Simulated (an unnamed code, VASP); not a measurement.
# Cross-check of HfTe2 between VASP and the unnamed code, part 2 of 2

Aim: how closely do two programs agree when they are given the same cell, functional and k mesh? The cell is taken from a series of runs on this material, whose earlier steps may have relaxed, scaled, displaced or heated it; both programs get it as it stands.

VASP 6.6.1 and the unnamed code.

So far: Set-up; the unnamed code: zone-centre phonons, LDA.

## Step 3: VASP: zone-centre phonons, LDA

Level of this step: LDA; plane waves and PAW (Hf_pv, Te) (VASP).

The same cell, functional (in two slightly different forms), mesh and smearing now go to VASP, with its own data sets.

Lines of VASP's logs that name or quote its potential files are left out.

INCAR

```
SYSTEM = HfTe2
PREC = Accurate
ENCUT = 500
EDIFF = 1E-08
NELM = 120
ISMEAR = 0
SIGMA = 0.02
LREAL = .FALSE.
ALGO = Normal
GGA = CA
NBANDS = 17
LASPH = .TRUE.
LORBIT = 11
LWAVE = .FALSE.
LCHARG = .FALSE.
ISIF = 2
LDIPOL = .TRUE.
IDIPOL = 3
DIPOL = 0.5 0.5 0.323
LVHAR = .TRUE.
IBRION = 8
GGA_COMPAT = .FALSE.
NELMDL = -8
KPAR = 2
```

POSCAR

```
HfTe2
1.0
    3.8019208911      0.0000000000      0.0000000000
   -1.9009604455      3.1937832727      0.0000000000
    0.0000000000      0.0000000000     31.0000000000
Hf Te
1 2
Direct
    0.3264832251      0.6529664501      0.3225806452
    0.6700917208      0.3401834415      0.3823983066
    0.6700917208      0.3401834415      0.2627629838
```

KPOINTS

```
Automatic mesh
0
Gamma
12 12 1
0 0 0
```

Potentials, in the order of the species: Hf_pv and Te (LDA family, release 64).

Started as:

```sh
$ mpirun -np 2 vasp_std
```

Numbers of over 12 decimals in the logs are rounded to 6 here.

Output:

```text
[banner, memory and clock lines left out]
running    2 mpi-ranks, on    1 nodes
 distrk:  each k-point on    1 cores,    2 groups
 distr:  one band on    1 cores,    1 groups

 POSCAR found type information on POSCAR HfTe
 POSCAR found :  2 types and       3 ions
 LDA part: xc-table for (Slater(with rela. corr.)+CA(PZ))
 , standard interpolation
 POSCAR, INCAR and KPOINTS ok, starting setup
 FFT: planning ... GRIDC
 FFT: planning ... GRID_SOFT
 FFT: planning ... GRID
 WAVECAR not read
 entering main loop
       N       E                     dE             d eps       ncg     rms          rms(c)
DAV:   1     0.935295755475E+02    0.93530E+02   -0.86016E+03  1846   0.868E+02
DAV:   2    -0.113591461490E+02   -0.10489E+03   -0.10314E+03  1932   0.151E+02
DAV:   3    -0.207491327037E+02   -0.93900E+01   -0.93212E+01  2156   0.445E+01
[... 3 lines left out ...]
DAV:   7    -0.209960935406E+02   -0.14286E-05   -0.14291E-05  2297   0.155E-02
DAV:   8    -0.209960935829E+02   -0.42244E-07   -0.42205E-07  2400   0.206E-03    0.451E+01
DAV:   9    -0.202592311382E+02    0.73686E+00   -0.27383E+00  1647   0.683E+00    0.320E+01
DAV:  10    -0.203051795248E+02   -0.45948E-01   -0.23662E+00  1843   0.697E+00    0.131E+01
DAV:  11    -0.201130863296E+02    0.19209E+00   -0.93253E-01  1802   0.384E+00    0.109E+00
DAV:  12    -0.201138063183E+02   -0.71999E-03   -0.44736E-02  1856   0.993E-01    0.146E+00
DAV:  13    -0.201130952087E+02    0.71111E-03   -0.38628E-03  1906   0.323E-01    0.596E-01
DAV:  14    -0.201132148983E+02   -0.11969E-03   -0.33270E-04  1890   0.100E-01    0.599E-01
[...]
DAV:  24    -0.201141405350E+02   -0.68734E-05   -0.19916E-07  1777   0.113E-03    0.597E-04
DAV:  25    -0.201141424657E+02   -0.19307E-05   -0.68252E-08  1858   0.563E-04    0.366E-04
DAV:  26    -0.201141456867E+02   -0.32211E-05   -0.95133E-08  1583   0.565E-04    0.254E-04
DAV:  27    -0.201141460951E+02   -0.40842E-06   -0.41019E-09  1659   0.151E-04    0.121E-04
DAV:  28    -0.201141465921E+02   -0.49694E-06   -0.41994E-09  1461   0.167E-04    0.143E-04
DAV:  29    -0.201141466749E+02   -0.82824E-07    0.59098E-11  1619   0.621E-05    0.468E-05
DAV:  30    -0.201141467241E+02   -0.49170E-07    0.32064E-10  1363   0.451E-05    0.184E-05
DAV:  31    -0.201141467316E+02   -0.74881E-08    0.60915E-10  1193   0.156E-05
   1 F= -.20114147E+02 E0= -.20113981E+02  d E =-.331264E-03
 Linear response reoptimize wavefunctions to high precision
DAV:   1    -0.201141467348E+02   -0.32135E-08    0.62135E-10  1363   0.106E-05
DAV:   2    -0.201141467348E+02    0.13642E-10    0.64361E-10   866   0.342E-06
 Linear response DOF=           6
 Linear response progress:
  Degree of freedom:   1/  6
       N       E                     dE             d eps       ncg     rms          rms(c)
RMM:   1    -0.210011260074E+00   -0.21001E+00    0.48980E+00  2727   0.129E+01
RMM:   2    -0.218861955848E+00   -0.88507E-02   -0.39777E-02  3831   0.122E+00    0.649E-01
RMM:   3    -0.218607134748E+00    0.25482E-03   -0.22846E-03  5367   0.216E-01    0.301E-01
RMM:   4    -0.218328590411E+00    0.27854E-03   -0.21950E-04  5481   0.665E-02    0.184E-01
RMM:   5    -0.218117051626E+00    0.21154E-03   -0.42740E-05  5395   0.353E-02    0.181E-02
RMM:   6    -0.218102463346E+00    0.14588E-04    0.41772E-06  5500   0.101E-02    0.824E-03
RMM:   7    -0.218098491067E+00    0.39723E-05    0.18528E-06  5868   0.344E-03    0.452E-03
RMM:   8    -0.218097011056E+00    0.14800E-05    0.43630E-06  5899   0.119E-03    0.156E-03
RMM:   9    -0.218096435061E+00    0.57599E-06    0.24179E-06  5894   0.529E-04    0.207E-04
RMM:  10    -0.218096214095E+00    0.22097E-06    0.17301E-06  6099   0.246E-04    0.668E-05
RMM:  11    -0.218096113410E+00    0.10069E-06    0.70752E-07  5984   0.135E-04    0.773E-05
RMM:  12    -0.218096021934E+00    0.91476E-07    0.59661E-07  5966   0.853E-05    0.226E-05
[...]
RMM:   3    -0.217803931749E+00    0.18537E-03   -0.22757E-03  3090   0.214E-01    0.252E-01
RMM:   4    -0.217555705073E+00    0.24823E-03   -0.20610E-04  3186   0.642E-02    0.166E-01
RMM:   5    -0.217368290891E+00    0.18741E-03   -0.45410E-05  3131   0.340E-02    0.292E-02
RMM:   6    -0.217332643546E+00    0.35647E-04   -0.10106E-05  3253   0.142E-02    0.786E-03
RMM:   7    -0.217325464352E+00    0.71792E-05   -0.24127E-06  3324   0.457E-03    0.476E-03
RMM:   8    -0.217325068557E+00    0.39579E-06    0.84058E-07  3419   0.162E-03    0.467E-03
RMM:   9    -0.217323526366E+00    0.15422E-05    0.70001E-07  3247   0.905E-04    0.564E-04
RMM:  10    -0.217322951971E+00    0.57439E-06    0.29509E-07  3370   0.546E-04    0.107E-03
RMM:  11    -0.217323061749E+00   -0.10978E-06    0.27523E-07  3272   0.232E-04    0.497E-04
RMM:  12    -0.217323044116E+00    0.17633E-07    0.91248E-08  3430   0.121E-04    0.736E-04
RMM:  13    -0.217323008043E+00    0.36074E-07    0.86506E-08  3070   0.141E-04    0.332E-04
RMM:  14    -0.217322959490E+00    0.48553E-07    0.60796E-08  3374   0.661E-05    0.179E-04
RMM:  15    -0.217322937149E+00    0.22341E-07    0.34509E-08  3324   0.432E-05    0.110E-04
[...]
RMM:  12    -0.255817589111E+00   -0.25639E-04    0.37871E-06  2709   0.247E-03    0.165E-02
RMM:  13    -0.255851965282E+00   -0.34376E-04   -0.78452E-07  3037   0.527E-03    0.169E-02
RMM:  14    -0.255854507681E+00   -0.25424E-05    0.55189E-06  3165   0.977E-04    0.146E-02
[...]
RMM:  19    -0.255861894630E+00    0.17865E-05    0.31230E-08  2983   0.375E-04    0.440E-04
RMM:  20    -0.255860377130E+00    0.15175E-05    0.27814E-07  3099   0.226E-04    0.206E-04
RMM:  21    -0.255859359707E+00    0.10174E-05   -0.78842E-08  3041   0.123E-04    0.269E-04
RMM:  22    -0.255858908892E+00    0.45082E-06   -0.32303E-08  3098   0.659E-05    0.197E-04
RMM:  23    -0.255858661823E+00    0.24707E-06    0.25920E-08  2994   0.539E-05    0.384E-05
RMM:  24    -0.255858600971E+00    0.60852E-07    0.45724E-08  3351   0.226E-05    0.312E-05
RMM:  25    -0.255858557112E+00    0.43859E-07    0.14910E-08  3025   0.165E-05    0.981E-06
RMM:  26    -0.255858553830E+00    0.32822E-08    0.11581E-08  3010   0.120E-05    0.405E-06
 first order change of Fermi-energy  -0.38557E-01
 force on displaced ion       1 direction 3 :  -0.000  -0.001 -14.279
 Linear response progress:
  Degree of freedom:   4/  6
       N       E                     dE             d eps       ncg     rms          rms(c)
RMM:   1    -0.426052286449E-01   -0.42605E-01    0.40570E-02  6155   0.103E+00
RMM:   2    -0.435752283452E-01   -0.97000E-03   -0.19439E-03  4580   0.238E-01    0.310E-01
RMM:   3    -0.436455209876E-01   -0.70293E-04   -0.27753E-04  4338   0.902E-02    0.188E-01
RMM:   4    -0.438610768858E-01   -0.21556E-03   -0.11697E-04  4296   0.566E-02    0.101E-02
RMM:   5    -0.438406055754E-01    0.20471E-04   -0.67922E-06  4569   0.153E-02    0.604E-03
RMM:   6    -0.438289064686E-01    0.11699E-04   -0.10474E-06  4666   0.560E-03    0.308E-03
RMM:   7    -0.438272914698E-01    0.16150E-05   -0.29550E-08  4776   0.161E-03    0.175E-03
RMM:   8    -0.438265705294E-01    0.72094E-06   -0.47874E-08  4794   0.569E-04    0.747E-04
RMM:   9    -0.438266569895E-01   -0.86460E-07    0.27128E-09  4752   0.195E-04    0.420E-04
RMM:  10    -0.438269269483E-01   -0.26996E-06    0.35541E-10  4732   0.109E-04    0.123E-04
RMM:  11    -0.438269019452E-01    0.25003E-07   -0.18246E-08  5087   0.338E-05    0.161E-05
RMM:  12    -0.438268813289E-01    0.20616E-07    0.13690E-09  4883   0.157E-05    0.627E-06
RMM:  13    -0.438268726096E-01    0.87192E-08    0.23155E-10  4707   0.984E-06    0.195E-06
 first order change of Fermi-energy   0.14797E-03
 force on displaced ion       2 direction 1 :  -2.243   0.013  -0.003
 Linear response progress:
  Degree of freedom:   5/  6
       N       E                     dE             d eps       ncg     rms          rms(c)
RMM:   1    -0.417361205568E-01   -0.41736E-01    0.36168E-02  3563   0.100E+00
RMM:   2    -0.425504649050E-01   -0.81434E-03   -0.17491E-03  2670   0.227E-01    0.235E-01
RMM:   3    -0.426437733038E-01   -0.93308E-04   -0.23992E-04  2540   0.807E-02    0.146E-01
[... 8 lines left out ...]
RMM:  12    -0.428149507323E-01   -0.38417E-07    0.18579E-09  2683   0.413E-05    0.140E-05
RMM:  13    -0.428149346310E-01    0.16101E-07   -0.37384E-09  2788   0.336E-05    0.789E-06
RMM:  14    -0.428149285251E-01    0.61059E-08    0.70061E-10  2821   0.336E-05    0.672E-06
 first order change of Fermi-energy   0.84508E+00
 force on displaced ion       2 direction 2 :  -0.000  -2.221   0.446
 Linear response progress:
  Degree of freedom:   6/  6
       N       E                     dE             d eps       ncg     rms          rms(c)
RMM:   1    -0.110077835719E+00   -0.11008E+00   -0.39132E-03  3748   0.164E+00
RMM:   2    -0.809728914974E-01    0.29105E-01   -0.13563E-02  2882   0.546E-01    0.554E-01
RMM:   3    -0.779007199949E-01    0.30722E-02   -0.14064E-02  2792   0.378E-01    0.281E-01
[... 8 lines left out ...]
RMM:  12    -0.764016708209E-01   -0.19233E-04   -0.41042E-07  2707   0.145E-03    0.256E-04
RMM:  13    -0.764015388418E-01    0.13198E-06   -0.63880E-10  2870   0.447E-04    0.148E-04
RMM:  14    -0.764033741135E-01   -0.18353E-05   -0.16702E-07  2793   0.769E-04    0.130E-04
[...]
RMM:  18    -0.764002032679E-01    0.10193E-05    0.64886E-09  2769   0.109E-04    0.235E-05
RMM:  19    -0.764000731094E-01    0.13016E-06   -0.84703E-10  2796   0.363E-05    0.115E-05
RMM:  20    -0.763999713196E-01    0.10179E-06    0.80837E-09  2577   0.201E-05    0.542E-06
RMM:  21    -0.763999524139E-01    0.18906E-07    0.48981E-09  2538   0.142E-05    0.213E-06
RMM:  22    -0.763999724087E-01   -0.19995E-07    0.18722E-09  2453   0.126E-05    0.132E-06
RMM:  24    -0.764000519692E-01   -0.47019E-07    0.12864E-09  2114   0.822E-06    0.101E-06
RMM:  25    -0.764000719273E-01   -0.19958E-07    0.42397E-09  1804   0.748E-06    0.336E-07
RMM:  26    -0.764000818175E-01   -0.98902E-08    0.32941E-09  1789   0.738E-06    0.288E-07
 first order change of Fermi-energy   0.97913E+00
 force on displaced ion       2 direction 3 :   0.000   0.476  -8.155
 Linear response finished
```

OUTCAR, selected parts (step 3):

```text
ion  position               nearest neighbor table
   1  0.326  0.653  0.323-   3 2.84   2 2.84   3 2.84   2 2.84   3 2.87   2 2.87
   2  0.670  0.340  0.382-   1 2.84   1 2.84   1 2.87
   3  0.670  0.340  0.263-   1 2.84   1 2.84   1 2.87

  LATTYP: Found a base centered orthorhombic cell.
 ALAT       =     3.8019208911
 B/A-ratio  =     1.6800892834
 C/A-ratio  =     8.1537730237

 Subroutine GETGRP returns: Found  4 space group operations
 (whereof  2 operations were pure point group operations)

The static configuration has the point symmetry C_1h.
 The point group associated with its full space group is C_2v.

 Found     43 irreducible k-points:

   k-points           NKPTS =     43   k-points in BZ     NKDIM =     43   number of bands    NBANDS=     17

   dimension x,y,z NGX =    28 NGY =   28 NGZ =  240
   dimension x,y,z NGXF=    56 NGYF=   56 NGZF=  480

   ENCUT  =  500.0 eV  36.75 Ry    6.06 a.u.   6.93  6.78 56.52*2*pi/ulx,y,z

   NELECT =      22.0000    total number of electrons

 k-points in reciprocal lattice and weights: Automatic mesh
   0.00000000  0.00000000  0.00000000       0.007
   0.08333333  0.00000000  0.00000000       0.028
   0.16666667 -0.00000000  0.00000000       0.028
   0.25000000 -0.00000000  0.00000000       0.028
   0.33333333 -0.00000000  0.00000000       0.028
   0.41666667 -0.00000000  0.00000000       0.028
   0.50000000 -0.00000000  0.00000000       0.014
   0.00000000  0.08333333  0.00000000       0.014
   0.08333333  0.08333333  0.00000000       0.028
[...]
0.16666667  0.41666667  0.00000000       0.014
   0.00000000  0.50000000  0.00000000       0.007

 dipolmoment           0.000000      0.000000     -0.000000 electrons x Angstroem

 average (electrostatic) potential at core
       1 -45.7048       2 -97.2663       3 -97.2663

  Total        0.4820894      0.6080532      0.0907135      0.0000000      0.0000000      0.0000000
  in kB        2.0519556      2.5881052      0.3861109      0.0000000      0.0000000      0.0000000
  external PRESSURE =       1.6753906 kB  Pullay stress =       0.0000000 kB

  energy-cutoff  :      500.00
  volume of cell :      376.42
      direct lattice vectors                 reciprocal lattice vectors
     3.801920891  0.000000000  0.000000000     0.263024936  0.156554142  0.000000000
    -1.900960445  3.193783273  0.000000000     0.000000000  0.313108284  0.000000000
     0.000000000  0.000000000 31.000000000     0.000000000  0.000000000  0.032258065

 POSITION                                       TOTAL-FORCE (eV/Angst)
 -----------------------------------------------------------------------------------
      0.00000      2.08543     10.00000        -0.000000     -0.002792      0.000000
      1.90096      1.08647     11.85435         0.000000      0.001396      0.026298
      1.90096      1.08647      8.14565         0.000000      0.001396     -0.026298
 -----------------------------------------------------------------------------------
    total drift:                                0.000000     -0.000182     -0.000010

 Eigenvectors and eigenvalues of the dynamical matrix
 ----------------------------------------------------

   1 f  =    5.366682 THz    33.719859 2PiTHz  179.013251 cm-1    22.194804 meV
             X         Y         Z           dx          dy          dz
      0.000000  2.085433 10.000000    -0.000000    0.000000   -0.825687
      1.900960  1.086472 11.854348    -0.000000   -0.020918    0.398350
      1.900960  1.086472  8.145652     0.000000    0.020918    0.398350

   2 f  =    4.764817 THz    29.938228 2PiTHz  158.937184 cm-1    19.705690 meV
             X         Y         Z           dx          dy          dz
      0.000000  2.085433 10.000000     0.000000    0.156374    0.000000
      1.900960  1.086472 11.854348    -0.000000   -0.092415    0.692267
      1.900960  1.086472  8.145652    -0.000000   -0.092415   -0.692267

   3 f  =    3.564829 THz    22.398480 2PiTHz  118.909888 cm-1    14.742940 meV
             X         Y         Z           dx          dy          dz
      0.000000  2.085433 10.000000     0.000000    0.750986   -0.000000
      1.900960  1.086472 11.854348    -0.000000   -0.444120   -0.144108
      1.900960  1.086472  8.145652    -0.000000   -0.444120    0.144108

   4 f  =    2.847396 THz    17.890720 2PiTHz   94.978923 cm-1    11.775880 meV
             X         Y         Z           dx          dy          dz
      0.000000  2.085433 10.000000     0.760575   -0.000000   -0.000000
      1.900960  1.086472 11.854348    -0.459089    0.000000    0.000000
      1.900960  1.086472  8.145652    -0.459089    0.000000   -0.000000

   5 f  =    2.274950 THz    14.293929 2PiTHz   75.884148 cm-1     9.408431 meV
             X         Y         Z           dx          dy          dz
      0.000000  2.085433 10.000000     0.000000    0.000000    0.000000
      1.900960  1.086472 11.854348    -0.707107   -0.000000   -0.000000
      1.900960  1.086472  8.145652     0.707107    0.000000   -0.000000

   6 f  =    1.757012 THz    11.039635 2PiTHz   58.607628 cm-1     7.266416 meV
             X         Y         Z           dx          dy          dz
      0.000000  2.085433 10.000000     0.000000   -0.000000    0.036405
      1.900960  1.086472 11.854348     0.000000   -0.706638    0.000623
      1.900960  1.086472  8.145652    -0.000000    0.706638    0.000623

   7 f/i=    0.000308 THz     0.001936 2PiTHz    0.010277 cm-1     0.001274 meV
             X         Y         Z           dx          dy          dz
      0.000000  2.085433 10.000000     0.000000    0.641535   -0.000000
      1.900960  1.086472 11.854348     0.000000    0.542417   -0.000046
      1.900960  1.086472  8.145652     0.000000    0.542417    0.000046

   8 f/i=    0.028776 THz     0.180808 2PiTHz    0.959878 cm-1     0.119010 meV
             X         Y         Z           dx          dy          dz
      0.000000  2.085433 10.000000     0.649250   -0.000000    0.000000
      1.900960  1.086472 11.854348     0.537808   -0.000000    0.000000
      1.900960  1.086472  8.145652     0.537808   -0.000000    0.000000

   9 f/i=    0.527933 THz     3.317101 2PiTHz   17.609948 cm-1     2.183354 meV
             X         Y         Z           dx          dy          dz
      0.000000  2.085433 10.000000    -0.000000    0.000000    0.562952
      1.900960  1.086472 11.854348     0.000000    0.015016    0.584223
      1.900960  1.086472  8.145652    -0.000000   -0.015016    0.584223

 ELASTIC MODULI CONTR FROM IONIC RELAXATION (kBar)
 Direction    XX          YY          ZZ          XY          YZ          ZX
 --------------------------------------------------------------------------------
 XX         -57.0134    -22.2073   -129.3221     -0.0000     -0.0000      0.0000
 YY         -22.2073   -129.3466   -125.7443     -0.0000     -0.0000      0.0000
 ZZ        -129.3221   -125.7443   -340.4061     -0.0000     -0.0000      0.0000
 XY          -0.0000     -0.0000     -0.0000    -79.4027     -0.0000     -0.0000
 YZ          -0.0000     -0.0000     -0.0000     -0.0000    -37.8090     -0.0000
 ZX           0.0000      0.0000      0.0000     -0.0000     -0.0000    -70.3177
 --------------------------------------------------------------------------------

 vacuum level on the upper side and lower side of the slab         2.477         2.477
```

Energies printed during the response cycles are not total energies of the cell. Harder data sets than Hf_pv exist (the GW ones), and pressures, volumes and forces can shift noticeably with them.

## Step 4: Comparison

Known differences besides the potentials themselves: the two LDA forms differ slightly; the unnamed code cuts the interaction across the vacuum, VASP repeats the sheet with a dipole correction (LDIPOL); the data sets hold 58 valence electrons in the unnamed code (on its PAW soft_1 files) and 22 in VASP; the cutoff is 420 eV in the unnamed code and 500 eV in VASP; VASP's log shows a relativistic correction to its local exchange, the unnamed code's none. Total energies have different zeros and are not compared.

Both answers:

```csv
quantity,unnamed code,VASP,difference
frequency 1 of the sorted lists (cm⁻¹),0.0,-17.6,+17.6
```

That frequency is where the two lists differ most. Here are all the zone-centre modes by rising frequency (cm⁻¹; imaginary ones negative). Three are rigid translations and should lie at zero:

```csv
program,modes
unnamed code,"0.0, 0.0, 0.0, 58.7, 75.8, 101.8, 120.9, 158.4, 176.7"
VASP,"-17.6, -1.0, 0.0, 58.6, 75.9, 95.0, 118.9, 158.9, 179.0"
```

Not compared: the zone-centre modes one by one (VASP has an acoustic mode far from zero). Where the cell holds vacuum, a pressure given here is an average over it and none of the material.

## Step 5: What came out

```
difference in frequency 1 of the sorted lists (zone-centre phonons, LDA) : 18 cm⁻¹
```

In words: The difference in frequency 1 of the sorted lists is 18 cm⁻¹ (zone-centre phonons, LDA). The data sets hold unlike numbers of valence electrons (58 in the unnamed code and 22 in VASP), so part of the differences may come from the potentials. What causes the difference of the zone-centre phonons, LDA pair stays open here. How closely two codes agree says nothing of how well the functional describes the real material.

## A fault in the set-up: the dipole correction in a response run

The input of VASP's phonon run in step 3 combines linear response (IBRION = 8) with the dipole correction (LDIPOL). VASP doesn't warn of that, but in this version the combination can spoil the modes that move atoms along the normal. The modes show it: a free slab can be moved in any direction at no cost, so three of them must be zero, yet only two lie within 10 cm⁻¹ of zero.

The rerun leaves the dipole correction out. Changes to INCAR:

```diff
-LDIPOL = .TRUE.
-IDIPOL = 3
-DIPOL = 0.5 0.5 0.323
-LVHAR = .TRUE.
-KPAR = 2
+KPAR = 8
```

KPAR shares the k points among the ranks. The runs side by side:

| run | LDIPOL |
| --- | --- |
| first run | on |
| rerun | off |
| finite displacements | on |

The modes in cm⁻¹, with imaginary ones negative and each column sorted, so that a row need not be the same vibration throughout:

| no. | first run | rerun | finite displacements | unnamed code, unchanged |
| --- | --- | --- | --- | --- |
| 1 | -17.6 | -1.0 | -5.3 | 0.0 |
| 2 | -1.0 | 0.0 | -0.1 | 0.0 |
| 3 | 0.0 | 0.0 | 0.0 | 0.0 |
| 4 | 58.6 | 58.6 | 58.6 | 58.7 |
| 5 | 75.9 | 75.9 | 75.8 | 75.8 |
| 6 | 95.0 | 95.0 | 85.7 | 101.8 |
| 7 | 118.9 | 118.9 | 119.4 | 120.9 |
| 8 | 158.9 | 158.9 | 158.9 | 158.4 |
| 9 | 179.0 | 176.4 | 176.6 | 176.7 |

Finite displacements (IBRION = 6) are an independent check, and do work with the dipole correction. Row by row, the rerun and that check differ most at no. 6 (95.0 against 85.7 cm⁻¹). Where the two methods differ, the frequency stays in doubt. The first run was on 2 MPI ranks of Intel Xeon Platinum 8175M at 2.50GHz (Skylake/Cascade Lake), shared host. The new runs used another build of VASP 6.6.1, on 8 MPI ranks of AMD EPYC (Zen 4) in a virtual machine, shared host.

Row by row, the first run and the rerun differ most at no. 1 (-17.6 against -1.0 cm⁻¹). Row by row, the rerun and the unnamed code differ most at no. 6 (95.0 against 101.8 cm⁻¹). These values supersede the first ones. Other numbers and conclusions above still rest on the first settings, and may be off too.

[Lines on the potential files, build, host, timing and source positions are cut from VASP's logs without a mark.]

[Logs are printed without paths, hosts, clocks, repeated set-up lines and the standing remarks that a program may print on its own settings, such as how far it seeks lower states.]

[Hosts, paths, dates, database ids (printed as entryN), source tags and the programs' standing remarks are cut or masked in the printed files.]

[VASP runs that did not converge can be left out without a line of their own.]
